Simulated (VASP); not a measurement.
Crystal: MgO.

```
Mg O
1.0
     3.48402    0.00000    0.00000
    -1.74201    3.01725    0.00000
     0.00000    0.00000    4.18532
Mg O
2 2
Direct
  0.33333 0.66667 0.25000
  0.66667 0.33333 0.75000
  0.66667 0.33333 0.25000
  0.33333 0.66667 0.75000
```

Base run:

| Item | Value |
| --- | --- |
| Program | VASP 6.6.1 |
| Functional | PBE |
| Potentials or basis | VASP PAW PBE potentials, release 64 (Mg, O) |
| Cutoff | 520 eV |
| k mesh | 6 × 6 × 4 |
| Occupations | fermi-dirac, width 0.5 eV |
| Spin | no spin polarisation |

Its results: band gap on the k mesh 3.44 eV, direct; pressure 4.1 GPa.

Problem. The run is repeated on the same cell with these changes: potentials or basis from VASP PAW PBE potentials, release 64 (Mg, O) to VASP PAW PBE potentials, release 64 (Mg_sv, O); cutoff from 520 eV to 600 eV; further incar settings from ALGO = Normal; EDIFF = 1e-06; NBANDS = 16 to ALGO = Normal; EDIFF = 1e-06; NBANDS = 24; valence electrons from 16 to 32. What comes out?

Solution. Band gap on the k mesh 3.45 eV, direct; pressure 4.6 GPa.

Caveats: the cutoff is under 1.25 times the usual one of these potentials, so pressure, stress and relaxed cells hold a basis-set (Pulay) error (some runs).


Checking the settings:

There is a fault in the input of one of the VASP runs behind these results (MgO, PBE, 6×6×4 mesh, Mg_sv). ENCUT = 600 eV leaves little margin over the default cutoff (ENMAX) of the Mg_sv potential. An incomplete basis shows most in the stress, where it acts as a false pressure (Pulay stress), and so also in a relaxed cell. The usual choice for stresses is about 1.3 times the largest ENMAX.

The run was repeated with this line in the INCAR, all else as before:

```
ENCUT = 650
```

|  | first run | second run |
| --- | --- | --- |
| pressure (GPa) | 4.58 | 4.30 |
| gap on the k mesh (eV) | 3.45 | 3.45 |

With the change the pressure falls by 0.28 GPa. As far as this setting goes, the second run's values are the better ones. The other settings and the input cell are as before, and weren't tested.

Both runs used VASP 6.6.1, the later one in a build with local bug fixes that don't change this comparison. The second took 13 s on one core of an Intel Xeon 6975P-C, on a shared host.

Launch command of the runs: `mpirun -np 1 vasp_std > vasp.out`
